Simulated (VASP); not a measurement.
# Band-edge properties of NiO, part 2 of 2

Aim: the gap of NiO, the masses at its band edges and their response to strain. The start is a cell from a database of measured crystal structures.

VASP 6.6.1; PBE, spin-polarised from a ferromagnetic start; plane waves and PAW (Ni, O).

Still holding for the runs below: The magnetic state follows from one typed start and may not be the lowest. Oxides and halides of Ni are often magnetic insulators, and a metal at this level, without U or exact exchange, may be an artefact.

So far: The structure; Relaxation of the atoms.

### 3. Bands on a dense mesh

A dense even mesh and a path are solved together, since either alone can miss a band edge.

File INCAR:

```
SYSTEM = NiO
PREC = Accurate
ENCUT = 520
EDIFF = 1E-06
NELM = 100
ISMEAR = 0
SIGMA = 0.02
LREAL = .FALSE.
ALGO = Normal
GGA = PE
NBANDS = 23
ISPIN = 2
MAGMOM = 2 1
LMAXMIX = 4
LORBIT = 11
LWAVE = .FALSE.
LCHARG = .FALSE.
KPAR = 4
ISIF = 2
```

File POSCAR:

```
NiO
1.0
    0.0000000000      2.0859020000      2.0859020000
    2.0859020000      0.0000000000      2.0859020000
    2.0859020000      2.0859020000      0.0000000000
Ni O
1 1
Direct
    0.0000000000      0.0000000000      0.0000000000
    0.5000000000      0.5000000000      0.5000000000
```

File KPOINTS:

```
Automatic mesh
0
Gamma
16 16 16
0 0 0
```

File KPOINTS_OPT:

```
Line mode
24
Line-mode
Reciprocal
  0.00000000   0.00000000   0.00000000 GAMMA
  0.50000000   0.00000000   0.50000000 X

  0.50000000   0.00000000   0.50000000 X
  0.50000000   0.25000000   0.75000000 W

  0.50000000   0.25000000   0.75000000 W
  0.37500000   0.37500000   0.75000000 K

  0.37500000   0.37500000   0.75000000 K
  0.00000000   0.00000000   0.00000000 GAMMA

  0.00000000   0.00000000   0.00000000 GAMMA
  0.50000000   0.50000000   0.50000000 L

  0.50000000   0.50000000   0.50000000 L
  0.62500000   0.25000000   0.62500000 U

  0.62500000   0.25000000   0.62500000 U
  0.50000000   0.25000000   0.75000000 W

  0.50000000   0.25000000   0.75000000 W
  0.50000000   0.50000000   0.50000000 L

  0.50000000   0.50000000   0.50000000 L
  0.37500000   0.37500000   0.75000000 K

  0.62500000   0.25000000   0.62500000 U
  0.50000000   0.00000000   0.50000000 X
```

The projector-augmented-wave data sets are Ni and O (PBE family, release 64).

Launch:

```sh
> mpirun -np 4 vasp_std
```

Log:

```text
[... set-up lines as in an earlier step ...]
 entering main loop
       N       E                     dE             d eps       ncg     rms          rms(c)
DAV:   1     0.874788301506E+02    0.87479E+02   -0.67610E+03 14494   0.862E+02
DAV:   2    -0.792973071770E+01   -0.95409E+02   -0.83637E+02 14565   0.218E+02
DAV:   3    -0.134324381600E+02   -0.55027E+01   -0.53197E+01 16029   0.487E+01
DAV:   4    -0.134778000692E+02   -0.45362E-01   -0.45323E-01 14935   0.443E+00
DAV:   5    -0.134783955090E+02   -0.59544E-03   -0.59541E-03 16820   0.464E-01    0.156E+01
DAV:   6    -0.126084518213E+02    0.86994E+00   -0.94132E+00 18640   0.496E+01    0.187E+01
DAV:   7    -0.114391126811E+02    0.11693E+01   -0.36402E+00 17308   0.388E+01    0.593E+00
DAV:   8    -0.113818909833E+02    0.57222E-01   -0.17551E-01 16963   0.511E+00    0.305E+00
DAV:   9    -0.113776511248E+02    0.42399E-02   -0.14425E-02 18217   0.116E+00    0.936E-01
DAV:  10    -0.113775320380E+02    0.11909E-03   -0.31890E-03 16954   0.751E-01    0.317E-01
DAV:  11    -0.113781742663E+02   -0.64223E-03   -0.33827E-04 17910   0.249E-01    0.296E-01
DAV:  12    -0.113783932467E+02   -0.21898E-03   -0.48309E-05 19294   0.117E-01    0.270E-01
DAV:  13    -0.113787695869E+02   -0.37634E-03   -0.87226E-04 16588   0.617E-01    0.494E-02
DAV:  14    -0.113787913585E+02   -0.21772E-04   -0.13046E-04 16117   0.949E-02    0.261E-02
DAV:  15    -0.113787951566E+02   -0.37981E-05   -0.12258E-05 18886   0.385E-02    0.621E-03
DAV:  16    -0.113787948553E+02    0.30123E-06   -0.64878E-07 11884   0.797E-03
   1 F= -.11378795E+02 E0= -.11378689E+02  d E =-.212110E-03  mag=     1.4129
 Start KPOINTS_OPT (optional k-point list driver)
k-point batch [1-145\240]
       N       E                     dE             ncg
DAV:   1     0.214510232295E+05   -0.62591E+05    14337
DAV:   2     0.754510835579E+04   -0.13906E+05    14208
DAV:   3     0.674473893997E+04   -0.80037E+03    16216
DAV:   4     0.673853782979E+04   -0.62011E+01    15113
DAV:   5     0.673847638276E+04   -0.61447E-01    17159
DAV:   6     0.673847473532E+04   -0.16474E-02    16141
DAV:   7     0.673847468240E+04   -0.52920E-04    16465
DAV:   8     0.673847468086E+04   -0.15445E-05    10410
DAV:   9     0.673847468062E+04   -0.23951E-06    10345
k-point batch [146-240\240]
       N       E                     dE             ncg
DAV:   1     0.400279865579E+05   -0.59019E+05     9534
DAV:   2     0.311093213128E+05   -0.89187E+04     9013
DAV:   3     0.306071800116E+05   -0.50214E+03    11050
DAV:   4     0.306032859711E+05   -0.38940E+01    10216
DAV:   5     0.306032475706E+05   -0.38400E-01    11687
DAV:   6     0.306032465191E+05   -0.10514E-02    10972
DAV:   7     0.306032464849E+05   -0.34271E-04    11176
DAV:   8     0.306032464839E+05   -0.10137E-05     7369
DAV:   9     0.306032464837E+05   -0.14960E-06     7730
```

Run time: 72 s. Hardware: 4 MPI ranks of AMD EPYC 7R43, shared host; peak memory 0.99 GiB.

From OUTCAR (step 3):

```text
The static configuration has the point symmetry O_h .

 Found    145 irreducible k-points:

   k-points           NKPTS =    145   k-points in BZ     NKDIM =    145   number of bands    NBANDS=     23

   NELECT =      16.0000    total number of electrons

 E-fermi :   7.9312

 spin component 1
 k-point     1 :       0.0000    0.0000    0.0000
  band No.  band energies     occupation
    ...
      5       5.1907      1.00000
      6       5.1907      1.00000
      7       5.4577      1.00000
      8       5.4577      1.00000
      9       5.4577      1.00000
     10       9.5015      0.00000
     11      25.8127      0.00000
     12      26.9219      0.00000
     13      26.9219      0.00000
     14      26.9219      0.00000
    ...

 k-point     2 :       0.0625    0.0000    0.0000
  band No.  band energies     occupation
    ...
      5       5.4370      1.00000
      6       5.4370      1.00000
      7       5.6174      1.00000
      8       5.6929      1.00000
      9       5.6929      1.00000
     10       9.7890      0.00000
     11      24.7017      0.00000
     12      26.7894      0.00000
     13      26.7894      0.00000
     14      27.5634      0.00000
    ...

 k-point     3 :       0.1250    0.0000    0.0000
  band No.  band energies     occupation
    ...
      5       5.5287      1.00000
      6       5.5287      1.00000
      7       5.7959      1.00000
      8       6.2694      1.00000
      9       6.2694      1.00000
     10      10.4929      0.00000
     11      23.0914      0.00000
     12      26.2677      0.00000
     13      26.2677      0.00000
     14      28.0013      0.00000
    ...

 k-point     4 :       0.1875    0.0000    0.0000
  band No.  band energies     occupation
    ...
      5       5.6497      1.00000
      6       5.6497      1.00000
      7       5.9532      1.00000
      8       6.8372      1.00000
      9       6.8372      1.00000
     10      11.3585      0.00000
     11      21.5334      0.00000
     12      25.3507      0.00000
     13      25.3507      0.00000
     14      28.2178      0.00000
    ...

  Total        0.3107858      0.3107858      0.3107858     -0.0000000      0.0000000      0.0000000
  in kB       27.4321590     27.4321590     27.4321590     -0.0000000      0.0000000      0.0000000
  external PRESSURE =      27.4321590 kB  Pullay stress =       0.0000000 kB

 POSITION                                       TOTAL-FORCE (eV/Angst)
 -----------------------------------------------------------------------------------
      0.00000      0.00000      0.00000         0.000000     -0.000000      0.000000
      2.08590      2.08590      2.08590        -0.000000      0.000000     -0.000000
 -----------------------------------------------------------------------------------
    total drift:                                0.000000     -0.000000     -0.000000

  FREE ENERGIE OF THE ION-ELECTRON SYSTEM (eV)
  ---------------------------------------------------
  free  energy   TOTEN  =       -11.3787948553 eV

  energy  without entropy=      -11.3785827452  energy(sigma->0) =      -11.37868880

 total charge
# of ion       s       p       d       tot
------------------------------------------
    1        0.330   0.401   8.287   9.018
    2        1.561   3.403   0.000   4.964
--------------------------------------------------
tot          1.891   3.804   8.287  13.982

 magnetization (x)
# of ion       s       p       d       tot
------------------------------------------
    1        0.011   0.014   1.157   1.181
    2        0.025   0.174   0.000   0.199
--------------------------------------------------
tot          0.036   0.188   1.157   1.380

[... 6 parts as in an earlier step ...]

[... 10 further parts left out ...]
```

This step gave:

```yaml
scf_cycles: 16
bands: 23
irreducible_k_points: 145
fermi_energy: 7.931 eV
pressure: 2.743 GPa
moment_of_the_cell_from_the_last_line_of_the_log: 1.413 μB
```

Spin moment in the PAW sphere by atom:

```csv
atom,spin moment in the PAW sphere (μB)
Ni1,1.18
O2,0.20
```

Spin up. The electronic bands at the labelled points (eV, zero at the Fermi level; # counts the bands kept):

```csv
point,#5,#6,#7,#8,#9
Γ,-2.74,-2.47,-2.47,-2.47,1.57
0.52 of the way,-2.55,-1.39,-1.39,-1.29,5.57
X,-2.39,-1.84,-1.45,-1.45,6.23
0.48 of the way,-2.02,-1.47,-1.45,-1.42,7.10
W,-1.74,-1.74,-1.45,-0.94,8.55
0.52 of the way,-1.68,-1.59,-1.40,-0.92,8.18
K,-1.57,-1.54,-1.35,-0.90,7.86
0.52 of the way,-2.14,-1.50,-1.44,0.07,5.20
Γ,-2.74,-2.47,-2.47,-2.47,1.57
0.52 of the way,-2.11,-1.78,-0.49,-0.49,4.41
L,-1.74,-1.26,0.50,0.50,5.62
0.48 of the way,-1.71,-1.34,-0.47,0.09,7.26
U,-1.57,-1.54,-1.35,-0.90,7.86
0.48 of the way,-1.68,-1.59,-1.40,-0.92,8.18
W,-1.74,-1.74,-1.45,-0.94,8.55
0.48 of the way,-1.74,-1.37,-0.80,-0.16,8.02
L,-1.74,-1.26,0.50,0.50,5.62
0.48 of the way,-1.71,-1.34,-0.47,0.09,7.26
K,-1.57,-1.54,-1.35,-0.90,7.86
jump to U,-1.57,-1.54,-1.35,-0.90,7.86
0.48 of the way,-1.83,-1.72,-1.48,-1.42,6.74
X,-2.39,-1.84,-1.45,-1.45,6.23
```

Of the projections kept (Ni, O), the largest for each band there; the rest of the weight can lie on other orbitals:

```csv
point,#5,#6,#7,#8,#9
Γ,Ni 1.00,Ni 1.00,Ni 1.00,Ni 1.00,Ni 0.62
X,Ni 1.00,Ni 0.95,Ni 1.00,Ni 1.00,Ni 0.95
W,Ni 0.90,Ni 0.90,Ni 1.00,Ni 0.83,Ni 0.74
K,Ni 1.00,Ni 0.89,Ni 0.94,Ni 0.75,Ni 0.86
Γ,Ni 1.00,Ni 1.00,Ni 1.00,Ni 1.00,Ni 0.62
L,Ni 1.00,Ni 0.90,Ni 0.60,Ni 0.60,Ni 0.76
```

The electronic bands as a text plot (rows in eV, shown from -8.0 to 1.6 only):

```
    1.4 |                         *
    1.0 |
    0.6 |                   *            **            ***
    0.2 |                  * *          *  **         ** **
   -0.2 |                 *   *        *     *       **   ***
   -0.6 |                *     *      *     * *    ***     * *
   -1.0 |           *****            *       * **** *       *
   -1.4 |  ******************** *   *  **************************
   -1.8 | **    *** ****  ***  **    ********** *************  **
   -2.2 | *     *****  **** ****** ****      ***** **       **  *
   -2.6 |*******   *            ****                          *
   -3.0 |*   **   *               *                            *
   -3.4 |**    ***               * *                            *
   -3.8 |  **                   *
   -4.2 | *  *****             **   *
   -4.6 |         *           ***   **                         **
   -5.0 |          *         *        *                       **
   -5.4 |  *        *  **** ****     * *     ****           **
   -5.8 |           ***    **           *****    ***********  *
   -6.2 |   *        **** *   *       *      ********      ***
   -6.6 |    *      *  ***                     **  *         **
   -7.0 |     ******      *  *         *      *     *       *  **
   -7.4 |                  **                *       *     *
   -7.8 |                               *   *         *   *
         Γ       X    W  K        Γ      L     U  W     L   K|U X
```

Spin down. Electronic bands along the path, in eV, zero at the Fermi level; # counts the bands kept:

| point | #3 | #4 | #5 | #6 | #7 | #8 | #9 |
| --- | --- | --- | --- | --- | --- | --- | --- |
| Γ | -2.70 | -1.70 | -1.70 | -1.70 | -0.84 | -0.84 | 1.84 |
| 0.52 of the way | -3.79 | -2.25 | -0.62 | -0.59 | -0.59 | 0.34 | 6.01 |
| X | -4.03 | -2.71 | -0.58 | -0.58 | -0.42 | 0.11 | 6.60 |
| 0.48 of the way | -4.73 | -1.90 | -0.62 | -0.58 | -0.09 | 0.37 | 7.47 |
| W | -5.34 | -0.97 | -0.97 | -0.58 | -0.02 | 0.74 | 8.98 |
| 0.52 of the way | -4.89 | -1.35 | -0.76 | -0.55 | 0.11 | 0.75 | 8.58 |
| K | -4.60 | -1.55 | -0.72 | -0.52 | 0.25 | 0.75 | 8.23 |
| 0.52 of the way | -4.40 | -1.34 | -0.83 | -0.78 | -0.19 | 1.54 | 5.52 |
| Γ | -2.70 | -1.70 | -1.70 | -1.70 | -0.84 | -0.84 | 1.84 |
| 0.52 of the way | -4.25 | -1.21 | -1.21 | -1.03 | 0.92 | 0.92 | 4.70 |
| L | -4.99 | -0.81 | -0.81 | -0.45 | 1.96 | 1.96 | 5.75 |
| 0.48 of the way | -4.89 | -0.99 | -0.81 | -0.52 | 1.04 | 1.60 | 7.47 |
| U | -4.60 | -1.55 | -0.72 | -0.52 | 0.25 | 0.75 | 8.23 |
| 0.48 of the way | -4.89 | -1.35 | -0.76 | -0.55 | 0.11 | 0.75 | 8.58 |
| W | -5.34 | -0.97 | -0.97 | -0.58 | -0.02 | 0.74 | 8.98 |
| 0.48 of the way | -4.92 | -0.98 | -0.89 | -0.53 | 0.74 | 1.39 | 8.24 |
| L | -4.99 | -0.81 | -0.81 | -0.45 | 1.96 | 1.96 | 5.75 |
| 0.48 of the way | -4.89 | -0.99 | -0.81 | -0.52 | 1.04 | 1.60 | 7.47 |
| K | -4.60 | -1.55 | -0.72 | -0.52 | 0.25 | 0.75 | 8.23 |
| jump to U | -4.60 | -1.55 | -0.72 | -0.52 | 0.25 | 0.75 | 8.23 |
| 0.48 of the way | -4.25 | -2.19 | -0.62 | -0.56 | -0.03 | 0.18 | 7.11 |
| X | -4.03 | -2.71 | -0.58 | -0.58 | -0.42 | 0.11 | 6.60 |

Of the projections kept (Ni, O), the largest for each band there; the rest of the weight can lie on other orbitals:

```csv
point,#3,#4,#5,#6,#7,#8,#9
Γ,O 0.95,Ni 1.00,Ni 1.00,Ni 1.00,Ni 1.00,Ni 1.00,Ni 0.61
X,O 0.86,Ni 1.00,Ni 1.00,Ni 1.00,Ni 1.00,Ni 0.95,Ni 0.95
W,O 0.63,Ni 0.90,Ni 0.90,Ni 1.00,Ni 0.96,Ni 0.90,Ni 0.74
K,O 0.67,Ni 0.91,Ni 1.00,Ni 0.95,Ni 0.94,Ni 0.84,Ni 0.86
Γ,O 0.95,Ni 1.00,Ni 1.00,Ni 1.00,Ni 1.00,Ni 1.00,Ni 0.61
L,O 0.55,Ni 0.99,Ni 0.99,Ni 0.91,Ni 0.70,Ni 0.70,Ni 0.76
```

The electronic bands as a text plot (rows in eV, shown from -8.0 to 1.8 only):

```
    1.6 |                  * *    *     *  **        *** ***
    1.2 |                 *   *        *    ***     * *   * *
    0.8 |            *****     *      *      * ***** *     * *
    0.4 |    ***   **   ***          *        **    *       ***
    0.0 |  **   ********   ***  *   *           ****           **
   -0.4 | *  **************** ***        ************************
   -0.8 |*****      ***********  ***   *************************
   -1.2 | *          *** ** *****   ****     ** **         **
   -1.6 |**         *   *      ******          *             **
   -2.0 |  **      *
   -2.4 |    ***  *                                            **
   -2.9 |**     **               ***
   -3.3 |  *                    *  **
   -3.7 | * **                 *     *
   -4.1 |     *****           * *   * *                        **
   -4.5 |          *    **   **        *       *             **
   -4.9 |  *        *  *  ***  *     *  ******* *   *********  *
   -5.3 |   *       ***    **              **    *** **   **
   -5.7 |            ***      *              ** *****       * *
   -6.1 |    *       ******           *        *** *         *
   -6.5 |     *******     *  *                *              ****
   -6.9 |                  **          *     *      *       *
   -7.4 |                               *   *        *     *
   -7.8 |                                ***          *****
         Γ       X    W  K        Γ      L     U  W     L   K|U X
```

At 2.7 GPa the cell is away from the equilibrium volume of this level: left free, it would expand.

### 4. Results

| Quantity | Value |
| --- | --- |
| gap, PBE | none |

**Reading.** At this level the bands overlap or touch. Masses were not obtained, since there is no gap at this level. The strain response was not obtained, since there is no gap at this level. The cell holds one magnetic atom, so only parallel moments fit; if the real crystal orders antiparallel, its gap and edges can't show here.

### A fault in the set-up: LASPH was left off

The input of the band run in step 3 doesn't set LASPH, which is off by default. Inside the PAW spheres, exchange and correlation then miss part of what the density's non-spherical shape contributes. That usually matters most for d and f shells, such as those of Ni, and VASP doesn't warn of it.

The rerun turns LASPH on. Its thresholds are tighter too, and the first input is also run with tightened thresholds, to tell their effect from the setting's. Changes to INCAR:

```diff
-EDIFF = 1E-06
+EDIFF = 1E-08
-NELM = 100
+NELM = 300
+LASPH = .TRUE.
```

Started by `mpirun -np 4 vasp_std`, it ends with:

```text
DAV:  15    -0.114692845128E+02   -0.29556E-06   -0.53321E-07 19310   0.145E-02    0.161E-03
DAV:  16    -0.114692844552E+02    0.57630E-07   -0.97490E-08 15429   0.261E-03    0.117E-03
DAV:  17    -0.114692844632E+02   -0.79974E-08   -0.36545E-09 12077   0.771E-04
   1 F= -.11469284E+02 E0= -.11469131E+02  d E =-.306952E-03  mag=     1.6959
```

The runs of the test:

| run | LASPH | pressure (GPa) | largest atomic moment (μB) | wall time |
| --- | --- | --- | --- | --- |
| first run | off | 2.74 | 1.181 | 72 s |
| tighter thresholds | off | 2.69 | 1.180 | 36 s |
| rerun | on | 5.29 | 1.399 | 36 s |

The first run was on 4 MPI ranks of AMD EPYC 7R43 (Zen 3), shared host. The new runs used another build of VASP 6.6.1, on 4 MPI ranks of AMD EPYC (Zen 5) in a virtual machine, shared host.

The pressure goes from 2.74 to 5.29 GPa and the largest atomic moment goes from 1.181 to 1.399 μB (+18.5 %). The rerun also ends with another magnetic moment than the first run. The new values replace the first ones. The other numbers above are still those of the first settings.

[Lines on the potential files, build, host, timing and source positions are cut from VASP's logs without a mark.]

[Logs are printed without paths, hosts, clocks, repeated set-up lines and the standing remarks that a program may print on its own settings, such as how far it seeks lower states.]

[Hosts, paths, dates, database ids (printed as entryN), source tags and the programs' standing remarks are cut or masked in the printed files.]

[In band tables of VASP the shares of atoms and orbitals are scaled to a sum of 1 inside the atoms' spheres.]
